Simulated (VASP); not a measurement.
# PbO (Pm-3m) in VASP: G0W0 quasiparticle levels with PBE

Aim: the G0W0 quasiparticle levels of PbO with PBE.

Everything below comes from runs of VASP 6.6.1. Logs are shortened: lines on timing, memory, paths and dates and some standing lists are left out, and cuts for length are marked.

## Step 1: The cell of the first run

It takes space group Pm-3m (No. 221, cubic). Conventional cell: a = 3.179 Å, b = 3.179 Å, c = 3.179 Å, α = 90.00°, β = 90.00°, γ = 90.00°. Pb (site symmetry m-3m) has 8 O at 2.75 Å and 6 Pb at 3.18 Å within 3.6 Å. Within 3.6 Å of O (site symmetry m-3m) lie 8 Pb at 2.75 Å and 6 O at 3.18 Å.

## Step 2: G0W0 quasiparticle levels, PBE

The input, POSCAR:

```
PbO
1.0
    3.1793716482      0.0000000000      0.0000000000
    0.0000000000      3.1793716482      0.0000000000
    0.0000000000      0.0000000000      3.1793716482
Pb O
1 1
Direct
    0.0000000000      0.0000000000      0.0000000000
    0.5000000000      0.5000000000      0.5000000000
```

The input, INCAR.step1:

```
PREC     = Accurate       # precision mode
ENCUT    = 500            # plane-wave cutoff, eV
EDIFF    = 1E-8           # SCF threshold, eV
ISMEAR   = 0              # smearing method
SIGMA    = 0.01           # smearing width, eV
LREAL    = False          # projectors in reciprocal space
LASPH    = True           # aspherical terms in the spheres
NELM     = 100            # most SCF steps
ALGO     = Normal         # electronic algorithm
LWAVE    = True           # write WAVECAR
LCHARG   = False          # write CHGCAR
GGA      = PE             # functional
```

The input, INCAR.step2:

```
PREC     = Accurate       # precision mode
ENCUT    = 500            # plane-wave cutoff, eV
EDIFF    = 1E-8           # SCF threshold, eV
ISMEAR   = 0              # smearing method
SIGMA    = 0.01           # smearing width, eV
LREAL    = False          # projectors in reciprocal space
LASPH    = True           # aspherical terms in the spheres
NELM     = 1              # most SCF steps
ALGO     = Exact          # electronic algorithm
LWAVE    = True           # write WAVECAR
LCHARG   = False          # write CHGCAR
GGA      = PE             # functional
NBANDS   = 41             # bands
LOPTICS  = True           # frequency-dependent dielectric function
ISTART   = 1
```

The input, INCAR.step3:

```
PREC     = Accurate       # precision mode
ENCUT    = 500            # plane-wave cutoff, eV
EDIFF    = 1E-8           # SCF threshold, eV
ISMEAR   = 0              # smearing method
SIGMA    = 0.01           # smearing width, eV
LREAL    = False          # projectors in reciprocal space
LASPH    = True           # aspherical terms in the spheres
ALGO     = EVGW0          # electronic algorithm
LWAVE    = False          # write WAVECAR
LCHARG   = False          # write CHGCAR
GGA      = PE             # functional
NELMGW   = 1            
NBANDS   = 41             # bands
ENCUTGW  = 60             # cutoff of the response function
NOMEGA   = 48             # frequency points
PRECFOCK = Fast         
ISTART   = 1            
NBANDSGW = 19
```

The input, KPOINTS:

```
regular mesh
0
Gamma
  4 4 4
```

Potentials or basis: VASP PAW PBE potentials, release 64 (Pb_d_GW, O_GW).

On the command line:

```sh
> cat potpaw_PBE.64/Pb_d_GW/POTCAR potpaw_PBE.64/O_GW/POTCAR > POTCAR
> cp INCAR.step1 INCAR
> mpirun -np 1 vasp_std > vasp.out
> cp INCAR.step2 INCAR
> mpirun -np 1 vasp_std > vasp.out
> cp INCAR.step3 INCAR
> mpirun -np 1 vasp_std > vasp.out
```

OUTCAR:

```text
PREC = Accurate
   ENCUT = 500
   EDIFF = 1E-8
   ISMEAR = 0
   LREAL = False
   LASPH = True
   GGA = PE
   NELMGW = 1
   ENCUTGW = 60
   PRECFOCK = Fast
   ISTART = 1

 ion  position               nearest neighbor table
   1  0.000  0.000  0.000-
   2  0.500  0.500  0.500-

  LATTYP: Found a simple cubic cell.
 ALAT       =     3.1793716482

  Lattice vectors:

 A1 = (   3.1793716482,   0.0000000000,   0.0000000000)
 A2 = (   0.0000000000,   3.1793716482,   0.0000000000)
 A3 = (   0.0000000000,   0.0000000000,   3.1793716482)

Analysis of symmetry for initial positions (statically):
=====================================================================
 Subroutine PRICEL returns:
 Original cell was already a primitive cell.

 Routine SETGRP: Setting up the symmetry group for a
 simple cubic supercell.

 Subroutine GETGRP returns: Found 48 space group operations
[... 9 lines left out ...]

 Routine SETGRP: Setting up the symmetry group for a
 simple cubic supercell.

 Subroutine GETGRP returns: Found 48 space group operations
[... 11 lines left out ...]
                                     Primitive cell

  volume of cell :      32.1384

  direct lattice vectors                    reciprocal lattice vectors
     3.179371648  0.000000000  0.000000000     0.314527558  0.000000000  0.000000000
     0.000000000  3.179371648  0.000000000     0.000000000  0.314527558  0.000000000
     0.000000000  0.000000000  3.179371648     0.000000000  0.000000000  0.314527558

  length of vectors
     3.179371648  3.179371648  3.179371648     0.314527558  0.314527558  0.314527558

  position of ions in fractional coordinates (direct lattice)
     0.000000000  0.000000000  0.000000000
     0.500000000  0.500000000  0.500000000

  ion indices of the primitive-cell ions
   primitive index   ion index
                 1           1
                 2           2

----------------------------------------------------------------------------------------

 KPOINTS: regular mesh

Automatic generation of k-mesh.
 Grid dimensions read from file:
 generate k-points for:    4    4    4

 Generating k-lattice:

  Cartesian coordinates                     Fractional coordinates (reciprocal lattice)
     0.078631889  0.000000000  0.000000000     0.250000000  0.000000000  0.000000000
     0.000000000  0.078631889  0.000000000     0.000000000  0.250000000  0.000000000
     0.000000000  0.000000000  0.078631889     0.000000000  0.000000000  0.250000000

  Length of vectors
     0.078631889  0.078631889  0.078631889

  Shift w.r.t. Gamma in fractional coordinates (k-lattice)
     0.000000000  0.000000000  0.000000000

 Subroutine IBZKPT returns following result:
 ===========================================

 Found     10 irreducible k-points:

 Following reciprocal coordinates:
            Coordinates               Weight
  0.000000  0.000000  0.000000      1.000000
  0.250000  0.000000  0.000000      6.000000
  0.500000  0.000000  0.000000      3.000000
  0.250000  0.250000  0.000000     12.000000
  0.500000  0.250000  0.000000     12.000000
  0.500000  0.500000  0.000000      3.000000
  0.250000  0.250000  0.250000      8.000000
  0.500000  0.250000  0.250000     12.000000
  0.500000  0.500000  0.250000      6.000000
  0.500000  0.500000  0.500000      1.000000
   k-points           NKPTS =     10   k-points in BZ     NKDIM =     64   number of bands    NBANDS=     41
   number of dos      NEDOS =    301   number of ions     NIONS =      2
   total plane-waves  NPLWV =  13824
   dimension x,y,z NGX =    24 NGY =   24 NGZ =   24
   dimension x,y,z NGXF=    48 NGYF=   48 NGZF=   48
   ions per type =               1   1
   NGX,Y,Z   is equivalent  to a cutoff of  12.55, 12.55, 12.55 a.u.
   NGXF,Y,Z  is equivalent  to a cutoff of  25.10, 25.10, 25.10 a.u.
 SYSTEM =  unknown system
   PREC   = accura    normal or accurate (medium, high low for compatibility)
   ISTART =      1    job   : 0-new  1-cont  2-samecut
   ICHARG =      0    charge: 1-file 2-atom 10-const
   ISPIN  =      1    spin polarized calculation?
   LNONCOLLINEAR =      F non collinear calculations
   LSORBIT =      F    spin-orbit coupling
   LASPH  =      T    aspherical Exc in radial PAW
   ENCUT  =  500.0 eV  36.75 Ry    6.06 a.u.   5.80  5.80  5.80*2*pi/ulx,y,z
   NELM   =     60;   NELMIN=  2; NELMDL=  0     # of ELM steps
   EDIFF  = 0.1E-07   stopping-criterion for ELM
   LREAL  =      F    real-space projection
   EDIFFG = 0.1E-06   stopping-criterion for IOM
   NSW    =      0    number of steps for IOM
   IBRION =     -1    ionic relax: 0-MD 1-quasi-New 2-CG
   NFREE  =      0    steps in history (QN), initial steepest desc. (CG)
   ISIF   =      0    stress and relaxation
   ISYM   =      3    0-nonsym 1-usesym 2-fastsym
   POTIM  = 0.5000    time-step for ionic-motion
   TEBEG  =    0.0;   TEEND  =   0.0 temperature during run
   PSTRESS=    0.0 pullay stress
   NELECT =      22.0000    total number of electrons
   NUPDOWN=      -1.0000    fix difference up-down
   EMIN   =  10.00;   EMAX   =-10.00  energy-range for DOS
   EFERMI =   0.00;   METHOD = LEGACY
   ISMEAR =     0;   SIGMA  =   0.01  broadening in eV -4-tet -1-fermi 0-gaus
   EFERMI_NEDOS =   21; number of points for ismear=-14 and -15
   IALGO  =     38    algorithm
   IMIX   =      4    mixing-type and parameters
     AMIX     =   0.40;   BMIX     =  1.00
     AMIX_MAG =   1.60;   BMIX_MAG =  1.00
  volume/ion in A,a.u.               =      16.07       108.44
  Fermi-wavevector in a.u.,A,eV,Ry     =   1.442805  2.726507 28.323077  2.081687
  Thomas-Fermi vector in A             =   2.561284
   LORBIT       =      0    0 simple, 1 ext, 2 COOP (PROOUT), +10 PAW based schemes
   GGA     = PE    functional components
   LHFCALC =     T    Hartree Fock is set to
   PRECFOCK=fast      Normal, Fast or Accurate (Low or Medium for compatibility)
   ENCUT4O =  -1.0   cutoff for four orbital integrals eV
   NKREDX  =     1    reduce k-point grid by
   NKREDY  =     1    reduce k-point grid by
   NKREDZ  =     1    reduce k-point grid by
   AEXX    =    1.0000 exact exchange contribution
   HFSCREEN=    0.0000 screening length (either q_TF or 0.3 A-1)
   HFSCREENC=   0.0000 screening length for correlation (either q_TF or 0.3 A-1)
   ENCUTFOCK=  -1.0 apply spherical cutoff to Coloumb kernel
   IVDW    =     0    specifies the selected vdW correction
   LEPSILON=     F    determine dielectric tensor
   LRPA    =     F    only Hartree local field effects (RPA)
   LRPAFORCE           =     F    calculate RPA forces
   ENCUTGW             =  60.0    cutoff for response function in eV
   ENCUTGWSOFT         =  48.0    soft cutoff for Coulomb kernel in GW response function in eV
   ENCUTLF             =  -1.0    cutoff for local field effects
   NELMGW              =     1    number of iterations in solving QP/BSE equation
   NELMHF              =     1    number of iterations in the inner HF iteration
   NKREDLFX            =     1    NKREDLFY  =   1   NKREDLFZ  =   1
 non-spin polarized calculation
 Gauss-broadening in eV      SIGMA  =   0.01
  energy-cutoff  :      500.00
  volume of cell :       32.14
 maximum number of plane-waves:       840
 NGX is ok and might be reduce to    24
  NGX = 14; NGY = 14; NGZ = 14
   NGX = 11   NGY = 11   NGZ = 11
 maximum number of plane-waves:        38
 NGX is ok and might be reduce to    10

 QP shifts <psi_nk| G(iteration)W_0 |psi_nk>: iteration 1
 for sc-GW calculations column KS-energies equals QP-energies in previous step
 and V_xc(KS)=  KS-energies - (<T + V_ion + V_H > + <T+V_H+V_ion>^1  + <V_x>^1)

 k-point   1 :       0.0000    0.0000    0.0000
  band No.  KS-energies  QP-energies   sigma(KS)   V_xc(KS)     V^pw_x(r,r')   Z            occupation Imag(sigma)

      1    -135.1043    -163.1081     -29.6282       5.4451     -36.1736       0.7984       2.0000       1.0763
      2     -13.3909     -15.6005     -20.5204     -17.6481     -28.8398       0.7693       2.0000       2.6842
      3     -12.9169     -21.3197     -20.1320      -9.8336     -25.0255       0.8159       2.0000       1.0525
      4     -12.9169     -21.3197     -20.1320      -9.8336     -25.0255       0.8159       2.0000       1.0525
      5     -12.2114     -20.9625     -20.6187      -9.8894     -25.4717       0.8156       2.0000       0.9778
      6     -12.2114     -20.9625     -20.6187      -9.8894     -25.4717       0.8156       2.0000       0.9778
[... 205 lines left out ...]
      5     -12.0524     -14.0703     -22.5418     -19.8350     -31.1049       0.7455       2.0000       2.4419
      6     -12.0466     -20.8483     -20.6815      -9.9009     -25.4797       0.8164       2.0000       0.9536
[... 11 lines left out ...]
     18      22.7233      24.5359      -9.9742     -12.1085      -5.2169       0.8493       0.0000      -1.1153
     19      28.4356      30.5955      -8.8177     -11.2834      -4.2428       0.8759       0.0000      -1.3969
```

OUTCAR.step1:

```text
PREC = Accurate
   ENCUT = 500
   EDIFF = 1E-8
   ISMEAR = 0
   LREAL = False
[... 385 lines left out ...]
      0.00000      0.00000      0.00000         0.000000      0.000000      0.000000
      1.58969      1.58969      1.58969         0.000000      0.000000      0.000000
 -----------------------------------------------------------------------------------
    total drift:                                0.000000      0.000000     -0.000000

  FREE ENERGIE OF THE ION-ELECTRON SYSTEM (eV)
  ---------------------------------------------------
  free  energy   TOTEN  =        -9.7352427693 eV

  energy  without entropy=       -9.7352427693  energy(sigma->0) =       -9.73524277
```

OUTCAR.step2:

```text
PREC = Accurate
   ENCUT = 500
   EDIFF = 1E-8
   ISMEAR = 0
   LREAL = False
[... 799 lines left out ...]
     0.00000    47.33727    47.33727    47.33727     0.00000     0.00000     0.00000
     2.26234    11.89537    11.89537    11.89537     0.00000     0.00000     0.00000
     4.52468    -0.94965    -0.94965    -0.94965     0.00000    -0.00000    -0.00000
     6.78703    -4.31615    -4.31615    -4.31615    -0.00000    -0.00000     0.00000
     9.04937    -0.80332    -0.80332    -0.80332    -0.00000    -0.00000     0.00000
    11.31171     1.04877     1.04877     1.04877    -0.00000    -0.00000     0.00000
[... 92 lines left out ...]
   221.70952     0.98112     0.98112     0.98112    -0.00000    -0.00000     0.00000
   223.97186     0.98151     0.98151     0.98151    -0.00000    -0.00000     0.00000
```

It took 63 s on 1 thread of Intel Xeon Platinum 8559C (Emerald Rapids), shared host; peak memory 0.29 GiB.

What came out:

- Band gap on the k mesh, mean-field level: 0.66 eV, indirect (least direct gap 0.74 eV)
- Quasiparticle gap: 1.19 eV
- Least direct quasiparticle gap: 1.49 eV

Caveat: the k points lie up to 0.49 Å⁻¹ apart; screening cutoff and mesh are small and nothing is extrapolated, so the quasiparticle values aren't converged; spin-orbit coupling is left out, which moves the levels of the heavy elements.

Checking the settings:

The output of the VASP run above holds a warning:

```
Automatic setting of frequency mesh for GW failed. Frequency mesh
properly not suitable for determining QP energies. Consider
increasing number of kpoints.
```

The frequency grid, with NOMEGA = 48 and OMEGAMAX left to VASP, is too coarse for a Kohn–Sham gap of 0.66 eV. The warning speaks of k-points, but it appears when OMEGAMAX/NOMEGA is more than about half the Kohn–Sham gap, and a denser frequency grid ends it on the same k mesh.

The run was repeated with these lines in the INCAR, and nothing else changed:

```
NOMEGA = 112
OMEGAMAX = 30
```

The warning no longer appears. A third run, with NOMEGA = 208, tests whether that is enough.

|  | first run | second run | third run |
| --- | --- | --- | --- |
| quasiparticle gap (eV) | 1.19 | 0.61 | 0.58 |
| least direct quasiparticle gap (eV) | 1.49 | 1.38 | 1.36 |

The coarse grid made the gap 0.58 eV wider than the second run's. Refining further moves it by only 0.03 eV, so about 0.58 eV is the value to keep from these settings. The k mesh, the bands and the response cutoff are unchanged, so this says nothing about their convergence.

All runs used VASP 6.6.1, the later ones in a build with local bug fixes that don't change this comparison. The second took 65 s on one core of an Intel Xeon 6975P-C, on a shared host.
